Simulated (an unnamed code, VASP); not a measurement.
# Cross-check of Hf2Sc (Hf-Sc-Hf stack, (100) layers) between VASP and the unnamed code, part 2 of 2

Wanted: the spread between two codes on one cell, functional and k mesh. The cell is taken from a series of runs on this material, whose earlier steps may have relaxed, scaled, displaced or heated it; both programs get it as it stands.

VASP 6.6.1 and the unnamed code.

So far: The structure; the unnamed code: zone-centre phonons, PBEsol.

## (3) VASP: zone-centre phonons, PBEsol

Level of this step: PBEsol; plane waves and PAW (Hf_pv, Sc_sv) (VASP).

The same cell, functional, mesh and smearing now go to VASP, with its own data sets.

Lines of VASP's logs that name or quote its potential files are left out.

File INCAR:

```
SYSTEM = Hf2Sc
PREC = Accurate
ENCUT = 500
EDIFF = 1E-08
NELM = 120
ISMEAR = 1
SIGMA = 0.2
LREAL = .FALSE.
ALGO = Normal
GGA = PS
NBANDS = 21
LASPH = .TRUE.
LORBIT = 11
LWAVE = .FALSE.
LCHARG = .FALSE.
ISIF = 2
LDIPOL = .TRUE.
IDIPOL = 3
DIPOL = 0.5 0.5 0.236
LVHAR = .TRUE.
IBRION = 8
GGA_COMPAT = .FALSE.
NELMDL = -8
KPAR = 2
```

File POSCAR:

```
Hf2Sc
1.0
    2.9506360478      0.0000000000      0.0000000000
    0.0000000000      2.9506360478      0.0000000000
    0.0000000000      0.0000000000     33.0869768474
Hf Sc
2 1
Direct
    0.0000000000      0.0000000000      0.1674373036
    0.0000000000      0.0000000000      0.3053617096
    0.5000000000      0.5000000000      0.2363995066
```

File KPOINTS:

```
Automatic mesh
0
Gamma
6 6 1
0 0 0
```

The projector-augmented-wave data sets are Hf_pv and Sc_sv (PBE family, release 64).

Started as:

```sh
$ mpirun -np 2 vasp_std
```

Numbers of over 12 decimals in the logs are rounded to 6 here.

The log of the run:

```text
[banner, memory and clock lines left out]
running    2 mpi-ranks, on    1 nodes
 distrk:  each k-point on    1 cores,    2 groups
 distr:  one band on    1 cores,    1 groups

 POSCAR found type information on POSCAR HfSc
 POSCAR found :  2 types and       3 ions
|                                                                             |
|               ----> ADVICE to this user running VASP <----                  |
|                                                                             |
|     You enforced a specific xc type in the INCAR file but a different       |
|     [... a line on the potential file left out ...]
|     I HOPE YOU KNOW WHAT YOU ARE DOING!                                     |
|                                                                             |

 LDA part: xc-table for (Slater+PW92), standard interpolation
 POSCAR, INCAR and KPOINTS ok, starting setup
 FFT: planning ... GRIDC
 FFT: planning ... GRID_SOFT
 FFT: planning ... GRID
 WAVECAR not read
 entering main loop
       N       E                     dE             d eps       ncg     rms          rms(c)
DAV:   1     0.209164420285E+03    0.20916E+03   -0.15907E+04   628   0.109E+03
DAV:   2    -0.116622656690E+02   -0.22083E+03   -0.21429E+03   484   0.356E+02
DAV:   3    -0.271511868001E+02   -0.15489E+02   -0.14490E+02   612   0.843E+01
DAV:   4    -0.283171908759E+02   -0.11660E+01   -0.10686E+01   596   0.175E+01
DAV:   5    -0.284390564195E+02   -0.12187E+00   -0.11809E+00   668   0.476E+00
DAV:   6    -0.284410539069E+02   -0.19975E-02   -0.19828E-02   604   0.542E-01
DAV:   7    -0.284411969551E+02   -0.14305E-03   -0.14300E-03   668   0.143E-01
DAV:   8    -0.284411992286E+02   -0.22735E-05   -0.22726E-05   623   0.136E-02    0.529E+01
DAV:   9    -0.257753719417E+02    0.26658E+01   -0.12337E+01   555   0.158E+01    0.231E+01
DAV:  10    -0.267614513439E+02   -0.98608E+00   -0.13117E+01   654   0.255E+01    0.121E+01
DAV:  11    -0.258481426883E+02    0.91331E+00   -0.26745E+01   659   0.383E+01    0.778E+00
DAV:  12    -0.251225049349E+02    0.72564E+00   -0.32368E+00   659   0.917E+00    0.316E+00
DAV:  13    -0.250364859703E+02    0.86019E-01   -0.40706E-01   640   0.441E+00    0.172E+00
DAV:  14    -0.250411210807E+02   -0.46351E-02   -0.12335E-01   680   0.243E+00    0.142E+00
[...]
DAV:  29    -0.250349464697E+02   -0.73881E-06   -0.13012E-08   372   0.467E-04    0.337E-04
DAV:  30    -0.250349467932E+02   -0.32351E-06   -0.40535E-09   359   0.450E-04    0.187E-04
DAV:  31    -0.250349469411E+02   -0.14788E-06   -0.13932E-09   343   0.360E-04    0.778E-05
DAV:  32    -0.250349469868E+02   -0.45681E-07   -0.37452E-10   335   0.279E-04    0.100E-04
DAV:  33    -0.250349470979E+02   -0.11107E-06   -0.22043E-09   334   0.263E-04    0.149E-04
DAV:  34    -0.250349471277E+02   -0.29818E-07   -0.22204E-10   295   0.233E-04    0.852E-05
DAV:  35    -0.250349471389E+02   -0.11247E-07   -0.14113E-11   290   0.101E-04    0.462E-05
DAV:  36    -0.250349471459E+02   -0.69203E-08    0.14726E-11   295   0.176E-04
   1 F= -.25034947E+02 E0= -.25035650E+02  d E =0.210739E-02
 Linear response reoptimize wavefunctions to high precision
DAV:   1    -0.250349471479E+02   -0.20509E-08    0.17049E-10   310   0.597E-05
DAV:   2    -0.250349471479E+02    0.25466E-10    0.26157E-10   295   0.541E-05
 Linear response DOF=           4
 Linear response progress:
  Degree of freedom:   1/  4
       N       E                     dE             d eps       ncg     rms          rms(c)
RMM:   1    -0.189332445218E+00   -0.18933E+00    0.53983E+00   763   0.107E+01
[...]
RMM:  18    -0.196954741913E+00   -0.47565E-07   -0.47268E-06  1559   0.534E-04    0.110E-04
RMM:  19    -0.196954829540E+00   -0.87627E-07   -0.31508E-06  1532   0.433E-04    0.626E-05
RMM:  20    -0.196954768162E+00    0.61378E-07   -0.26595E-06  1540   0.349E-04    0.426E-05
RMM:  21    -0.196954758940E+00    0.92211E-08   -0.19097E-06  1553   0.286E-04    0.721E-05
RMM:  22    -0.196954775580E+00   -0.16640E-07   -0.15803E-06  1503   0.239E-04    0.103E-04
RMM:  23    -0.196954777449E+00   -0.18688E-08   -0.12326E-06  1423   0.203E-04    0.115E-04
RMM:  24    -0.196954782893E+00   -0.54443E-08   -0.96899E-07  1404   0.177E-04    0.122E-04
RMM:  25    -0.196954799909E+00   -0.17015E-07   -0.84072E-07  1506   0.163E-04    0.117E-04
 first order change of Fermi-energy  -0.18031E-02
 force on displaced ion       1 direction 1 :  -2.110   0.000  -0.003
 Linear response progress:
  Degree of freedom:   2/  4
       N       E                     dE             d eps       ncg     rms          rms(c)
RMM:   1    -0.530966834146E+00   -0.53097E+00    0.47969E+00   743   0.147E+01
RMM:   2    -0.433464860960E+00    0.97502E-01    0.10658E+00   783   0.219E+00    0.100E+01
RMM:   3    -0.214268657606E+02   -0.20993E+02   -0.74381E+00  1021   0.126E+01    0.919E+01
RMM:   4    -0.302903145312E+00    0.21124E+02   -0.44678E+00   900   0.107E+01    0.262E+00
RMM:   5    -0.283987923661E+00    0.18915E-01   -0.43744E-02   835   0.103E+00    0.324E-01
RMM:   6    -0.284390620889E+00   -0.40270E-03   -0.74392E-03   880   0.377E-01    0.238E-01
RMM:   7    -0.284858584717E+00   -0.46796E-03   -0.20973E-03   834   0.172E-01    0.414E-01
RMM:   8    -0.285303771655E+00   -0.44519E-03   -0.43685E-04   911   0.704E-02    0.558E-01
RMM:   9    -0.285054788110E+00    0.24898E-03   -0.29382E-04   863   0.120E-01    0.216E-01
RMM:  10    -0.285074350152E+00   -0.19562E-04   -0.24400E-04   841   0.709E-02    0.117E-01
RMM:  11    -0.285106192831E+00   -0.31843E-04   -0.13791E-04   952   0.367E-02    0.799E-02
RMM:  12    -0.285114655097E+00   -0.84623E-05   -0.58610E-05   952   0.222E-02    0.660E-02
RMM:  13    -0.285165160157E+00   -0.50505E-04   -0.18354E-05   904   0.125E-02    0.851E-02
RMM:  14    -0.285202068534E+00   -0.36908E-04   -0.83432E-06   895   0.178E-02    0.682E-03
[...]
RMM:  39    -0.285235735398E+00   -0.11568E-07    0.11511E-07   874   0.171E-04    0.842E-06
RMM:  40    -0.285235744741E+00   -0.93428E-08    0.10862E-07   842   0.169E-04    0.539E-06
RMM:  41    -0.285235748323E+00   -0.35828E-08    0.10948E-07   851   0.168E-04    0.376E-06
RMM:  42    -0.285235751225E+00   -0.29017E-08    0.10565E-07   813   0.167E-04    0.150E-06
RMM:  43    -0.285235751453E+00   -0.22751E-09    0.10225E-07   718   0.166E-04    0.176E-06
RMM:  44    -0.285235751503E+00   -0.50361E-10    0.10091E-07   685   0.165E-04    0.212E-06
RMM:  45    -0.285235751786E+00   -0.28322E-09    0.10111E-07   654   0.165E-04    0.312E-06
RMM:  46    -0.285235751000E+00    0.78612E-09    0.98129E-08   661   0.164E-04    0.333E-06
 first order change of Fermi-energy  -0.22801E-01
 force on displaced ion       1 direction 3 :   0.000  -0.000   1.949
 Linear response progress:
  Degree of freedom:   3/  4
       N       E                     dE             d eps       ncg     rms          rms(c)
RMM:   1    -0.729947471083E+00   -0.72995E+00   -0.66460E+01   744   0.136E+02
RMM:   2    -0.726142826305E+00    0.38046E-02   -0.18327E-01  1033   0.290E+00    0.178E-01
RMM:   3    -0.726332410733E+00   -0.18958E-03   -0.13743E-02  1195   0.627E-01    0.715E-02
[... 10 lines left out ...]
RMM:  14    -0.725155566852E+00    0.41163E-07   -0.48712E-07  1470   0.555E-04    0.149E-04
RMM:  15    -0.725155634845E+00   -0.67994E-07   -0.11159E-07  1448   0.372E-04    0.145E-04
RMM:  16    -0.725155651712E+00   -0.16866E-07   -0.96145E-08  1457   0.278E-04    0.151E-04
RMM:  17    -0.725155716182E+00   -0.64470E-07   -0.71130E-08  1317   0.258E-04    0.151E-04
 first order change of Fermi-energy   0.12378E-02
 force on displaced ion       3 direction 1 :  -3.936   0.000   0.000
 Linear response progress:
  Degree of freedom:   4/  4
       N       E                     dE             d eps       ncg     rms          rms(c)
RMM:   1    -0.955763702892E+00   -0.95576E+00   -0.62285E+01   602   0.136E+02
RMM:   2    -0.112634559188E+01   -0.17058E+00    0.13301E-01   741   0.347E+00    0.106E+01
RMM:   3    -0.238817411122E+02   -0.22755E+02   -0.76765E+00   970   0.134E+01    0.959E+01
RMM:   4    -0.934758177841E+00    0.22947E+02   -0.56226E+00   732   0.113E+01    0.170E+00
RMM:   5    -0.868615904225E+00    0.66142E-01   -0.45732E-02   686   0.978E-01    0.298E-01
RMM:   6    -0.868025997129E+00    0.58991E-03   -0.29000E-03   767   0.252E-01    0.632E-01
RMM:   7    -0.868717148048E+00   -0.69115E-03   -0.45533E-04   858   0.810E-02    0.851E-01
RMM:   8    -0.867799689369E+00    0.91746E-03   -0.99922E-05   798   0.451E-02    0.546E-01
RMM:   9    -0.866999057198E+00    0.80063E-03   -0.26625E-04   860   0.567E-02    0.713E-02
RMM:  10    -0.867019916397E+00   -0.20859E-04   -0.33946E-05   891   0.171E-02    0.598E-02
RMM:  11    -0.867067385135E+00   -0.47469E-04   -0.98891E-06   818   0.731E-03    0.597E-02
RMM:  12    -0.867139313856E+00   -0.71929E-04   -0.12811E-05   832   0.115E-02    0.182E-03
RMM:  13    -0.867172224091E+00   -0.32910E-04   -0.42509E-06   866   0.470E-03    0.503E-03
RMM:  14    -0.867192244280E+00   -0.20020E-04   -0.22702E-06   809   0.289E-03    0.701E-03
[...]
RMM:  19    -0.867184825998E+00    0.43083E-05    0.63187E-08   809   0.554E-04    0.805E-04
RMM:  20    -0.867181220942E+00    0.36051E-05    0.16937E-08   889   0.382E-04    0.531E-04
RMM:  21    -0.867179765045E+00    0.14559E-05    0.72362E-08   898   0.243E-04    0.155E-04
RMM:  22    -0.867179205019E+00    0.56003E-06    0.72975E-08   892   0.162E-04    0.117E-04
RMM:  23    -0.867178674463E+00    0.53056E-06    0.76724E-08   889   0.135E-04    0.465E-05
RMM:  24    -0.867178433812E+00    0.24065E-06    0.63355E-08   885   0.106E-04    0.238E-05
RMM:  25    -0.867178414097E+00    0.19715E-07    0.61401E-08   881   0.822E-05    0.906E-06
RMM:  26    -0.867178409897E+00    0.41996E-08    0.51165E-08   858   0.717E-05    0.736E-06
 first order change of Fermi-energy   0.64142E-01
 force on displaced ion       3 direction 3 :  -0.000   0.000 -18.675
 Linear response finished
```

Parts of OUTCAR (step 3):

```text
ion  position               nearest neighbor table
   1  0.000  0.000  0.167-   3 3.09   3 3.09   3 3.09   3 3.09
   2  0.000  0.000  0.305-   3 3.09   3 3.09   3 3.09   3 3.09
   3  0.500  0.500  0.236-   1 3.09   2 3.09   1 3.09   2 3.09   1 3.09   2 3.09   1 3.09   2 3.09

  LATTYP: Found a simple tetragonal cell.
 ALAT       =     2.9506360478
 C/A-ratio  =    11.2135066174

 Subroutine GETGRP returns: Found 16 space group operations
 (whereof  8 operations were pure point group operations)

The static configuration has the point symmetry C_4v.
 The point group associated with its full space group is D_4h.

 Found     10 irreducible k-points:

   k-points           NKPTS =     10   k-points in BZ     NKDIM =     10   number of bands    NBANDS=     21

   dimension x,y,z NGX =    24 NGY =   24 NGZ =  250
   dimension x,y,z NGXF=    48 NGYF=   48 NGZF=  500

   ENCUT  =  500.0 eV  36.75 Ry    6.06 a.u.   5.38  5.38 60.33*2*pi/ulx,y,z

   NELECT =      31.0000    total number of electrons

 k-points in reciprocal lattice and weights: Automatic mesh
   0.00000000  0.00000000  0.00000000       0.028
   0.16666667  0.00000000  0.00000000       0.111
   0.33333333  0.00000000  0.00000000       0.111
   0.50000000  0.00000000  0.00000000       0.056
   0.16666667  0.16666667  0.00000000       0.111
   0.33333333  0.16666667  0.00000000       0.222
   0.50000000  0.16666667  0.00000000       0.111
   0.33333333  0.33333333  0.00000000       0.111
   0.50000000  0.33333333  0.00000000       0.111
   0.50000000  0.50000000  0.00000000       0.028

 dipolmoment           0.000000      0.000000     -0.000000 electrons x Angstroem

 average (electrostatic) potential at core
       1 -43.9743       2 -43.9743       3 -51.9396

  Total       -0.0019667     -0.0019667     -0.1562002      0.0000000      0.0000000     -0.0000000
  in kB       -0.0109386     -0.0109386     -0.8687680      0.0000000      0.0000000     -0.0000000
  external PRESSURE =      -0.2968817 kB  Pullay stress =       0.0000000 kB

  energy-cutoff  :      500.00
  volume of cell :      288.06
      direct lattice vectors                 reciprocal lattice vectors
     2.950636048  0.000000000  0.000000000     0.338909979  0.000000000  0.000000000
     0.000000000  2.950636048  0.000000000     0.000000000  0.338909979  0.000000000
     0.000000000  0.000000000 33.086976847     0.000000000  0.000000000  0.030223372

 POSITION                                       TOTAL-FORCE (eV/Angst)
 -----------------------------------------------------------------------------------
      0.00000      0.00000      5.53999         0.000000      0.000000      0.029633
      0.00000      0.00000     10.10350         0.000000      0.000000     -0.029633
      1.47532      1.47532      7.82175         0.000000      0.000000      0.000000
 -----------------------------------------------------------------------------------
    total drift:                                0.000000     -0.000000     -0.000013

 Eigenvectors and eigenvalues of the dynamical matrix
 ----------------------------------------------------

   1 f  =   10.076649 THz    63.313452 2PiTHz  336.120824 cm-1    41.673652 meV
             X         Y         Z           dx          dy          dz
      0.000000  0.000000  5.539994    -0.000000    0.000000   -0.007318
      0.000000  0.000000 10.103496    -0.000000    0.000000   -0.007318
      1.475318  1.475318  7.821745     0.000000   -0.000000    0.999946

   2 f  =    4.910170 THz    30.851511 2PiTHz  163.785657 cm-1    20.306824 meV
             X         Y         Z           dx          dy          dz
      0.000000  0.000000  5.539994    -0.236779   -0.011583   -0.000000
      0.000000  0.000000 10.103496    -0.236779   -0.011583   -0.000000
      1.475318  1.475318  7.821745     0.941002    0.046034    0.000000

   3 f  =    4.910170 THz    30.851511 2PiTHz  163.785657 cm-1    20.306824 meV
             X         Y         Z           dx          dy          dz
      0.000000  0.000000  5.539994    -0.011583    0.236779    0.000000
      0.000000  0.000000 10.103496    -0.011583    0.236779    0.000000
      1.475318  1.475318  7.821745     0.046034   -0.941002   -0.000000

   4 f  =    2.572100 THz    16.160979 2PiTHz   85.796011 cm-1    10.637345 meV
             X         Y         Z           dx          dy          dz
      0.000000  0.000000  5.539994    -0.000000   -0.000000   -0.707107
      0.000000  0.000000 10.103496    -0.000000    0.000000    0.707107
      1.475318  1.475318  7.821745     0.000000   -0.000000    0.000000

   5 f  =    1.751647 THz    11.005922 2PiTHz   58.428649 cm-1     7.244226 meV
             X         Y         Z           dx          dy          dz
      0.000000  0.000000  5.539994     0.706996    0.012502    0.000000
      0.000000  0.000000 10.103496    -0.706996   -0.012502   -0.000000
      1.475318  1.475318  7.821745    -0.000000   -0.000000   -0.000000

   6 f  =    1.751647 THz    11.005922 2PiTHz   58.428649 cm-1     7.244226 meV
             X         Y         Z           dx          dy          dz
      0.000000  0.000000  5.539994     0.012502   -0.706996   -0.000000
      0.000000  0.000000 10.103496    -0.012502    0.706996    0.000000
      1.475318  1.475318  7.821745     0.000000   -0.000000   -0.000000

   7 f/i=    0.004266 THz     0.026804 2PiTHz    0.142297 cm-1     0.017643 meV
             X         Y         Z           dx          dy          dz
      0.000000  0.000000  5.539994     0.606343    0.275953   -0.000000
      0.000000  0.000000 10.103496     0.606343    0.275953    0.000000
      1.475318  1.475318  7.821745     0.305141    0.138873    0.000000

   8 f/i=    0.004266 THz     0.026804 2PiTHz    0.142297 cm-1     0.017643 meV
             X         Y         Z           dx          dy          dz
      0.000000  0.000000  5.539994    -0.275953    0.606343    0.000000
      0.000000  0.000000 10.103496    -0.275953    0.606343   -0.000000
      1.475318  1.475318  7.821745    -0.138873    0.305141    0.000000

   9 f/i=    3.458926 THz    21.733075 2PiTHz  115.377364 cm-1    14.304964 meV
             X         Y         Z           dx          dy          dz
      0.000000  0.000000  5.539994    -0.000000   -0.000000    0.707069
      0.000000  0.000000 10.103496    -0.000000   -0.000000    0.707069
      1.475318  1.475318  7.821745    -0.000000   -0.000000    0.010349

 ELASTIC MODULI CONTR FROM IONIC RELAXATION (kBar)
 Direction    XX          YY          ZZ          XY          YZ          ZX
 --------------------------------------------------------------------------------
 XX         -16.2034    -16.2034    -62.5010      0.0000      0.0000      0.0000
 YY         -16.2034    -16.2034    -62.5010      0.0000      0.0000      0.0000
 ZZ         -62.5010    -62.5010   -241.0846      0.0000      0.0000      0.0000
 XY           0.0000      0.0000      0.0000      0.0000      0.0000      0.0000
 YZ           0.0000      0.0000      0.0000      0.0000   -177.1187     -0.0000
 ZX           0.0000      0.0000      0.0000      0.0000     -0.0000    -98.5162
 --------------------------------------------------------------------------------

 vacuum level on the upper side and lower side of the slab         2.045         2.045
```

This run has no spin polarisation. Its electron count is odd, so without a moment it is a metal by construction. Energies printed during the response cycles are not total energies of the cell. Harder data sets than Hf_pv exist (the GW ones), and pressures, volumes and forces can shift noticeably with them. The PAW data sets were made with PBE, which is usual practice but a small mismatch for other functionals.

## (4) Side by side

Known differences besides the potentials themselves: the unnamed code cuts the interaction across the vacuum, VASP repeats the sheet with a dipole correction (LDIPOL); VASP's run holds the zone centre alone; the data sets hold 63 valence electrons in the unnamed code (on its PAW soft_1 files) and 31 in VASP; the cutoff is 420 eV in the unnamed code and 500 eV in VASP; the unnamed code makes its cores anew for this functional, VASP keeps those of its PBE data sets. Total energies have different zeros and are not compared.

The two programs side by side:

```tsv
quantity	unnamed code	VASP	difference
frequency 9 of the sorted lists (cm⁻¹)	200.2	336.1	-135.9
```

That frequency is where the two lists differ most. Here are all the zone-centre modes by rising frequency (cm⁻¹; imaginary ones negative). Three are rigid translations and should lie at zero:

```tsv
program	modes
unnamed code	0.0, 0.0, 0.0, 58.6, 58.6, 86.0, 164.6, 164.6, 200.2
VASP	-115.4, -0.1, -0.1, 58.4, 58.4, 85.8, 163.8, 163.8, 336.1
```

Not compared: the zone-centre modes one by one (VASP has an acoustic mode far from zero). Where the cell holds vacuum, a pressure given here is an average over it and none of the material.

## (5) Results

```json
{
 "difference in frequency 9 of the sorted lists (zone-centre phonons, PBEsol)": "-136 cm⁻¹"
}
```

The difference in frequency 9 of the sorted lists is -136 cm⁻¹ (zone-centre phonons, PBEsol). The data sets hold unlike numbers of valence electrons (63 in the unnamed code and 31 in VASP), so part of the differences may come from the potentials. What causes the difference of the zone-centre phonons, PBEsol pair stays open here. Such differences can come from data sets, numerical settings and the points named under the comparisons, not from the functional's error against experiment.

## Correction: the dipole correction in a response run

The input of VASP's phonon run in step 3 combines linear response (IBRION = 8) with the dipole correction (LDIPOL). VASP doesn't warn of that, but in this version the combination can spoil the modes that move atoms along the normal. The modes show it: a free slab can be moved in any direction at no cost, so three of them must be zero, yet only two lie within 10 cm⁻¹ of zero.

The rerun leaves the dipole correction out. Changes to INCAR:

```diff
-LDIPOL = .TRUE.
-IDIPOL = 3
-DIPOL = 0.5 0.5 0.236
-LVHAR = .TRUE.
-KPAR = 2
+KPAR = 4
```

KPAR shares the k points among the ranks. The runs side by side:

| run | LDIPOL |
| --- | --- |
| first run | on |
| rerun | off |
| finite displacements | on |

The modes in cm⁻¹, with imaginary ones negative and each column sorted, so that a row need not be the same vibration throughout:

| no. | first run | rerun | finite displacements | unnamed code, unchanged |
| --- | --- | --- | --- | --- |
| 1 | -115.4 | -0.5 | -0.1 | 0.0 |
| 2 | -0.1 | -0.1 | -0.1 | 0.0 |
| 3 | -0.1 | -0.1 | 0.0 | 0.0 |
| 4 | 58.4 | 58.4 | 58.4 | 58.6 |
| 5 | 58.4 | 58.4 | 58.4 | 58.6 |
| 6 | 85.8 | 86.4 | 85.9 | 86.0 |
| 7 | 163.8 | 163.7 | 163.9 | 164.6 |
| 8 | 163.8 | 163.7 | 163.9 | 164.6 |
| 9 | 336.1 | 199.8 | 199.9 | 200.2 |

Finite displacements (IBRION = 6) are an independent check, and do work with the dipole correction. Row by row, the rerun and that check differ by at most 0.6 cm⁻¹. The first run was on 2 MPI ranks of Intel Xeon Platinum 8559C (Emerald Rapids), shared host. The new runs used another build of VASP 6.6.1, on 4 MPI ranks of AMD EPYC (Zen 3) in a virtual machine, shared host.

Row by row, the first run and the rerun differ most at no. 1 (-115.4 against -0.5 cm⁻¹) and no. 9 (336.1 against 199.8 cm⁻¹). Row by row, the rerun and the unnamed code differ by at most 1.0 cm⁻¹. The new values replace the first ones. The other numbers above are still those of the first settings.

[Lines on the potential files, build, host, timing and source positions are cut from VASP's logs without a mark.]

[Logs are printed without paths, hosts, clocks, repeated set-up lines and the standing remarks that a program may print on its own settings, such as how far it seeks lower states.]

[Hosts, paths, dates, database ids (printed as entryN), source tags and the programs' standing remarks are cut or masked in the printed files.]

[VASP runs that did not converge can be left out without a line of their own.]
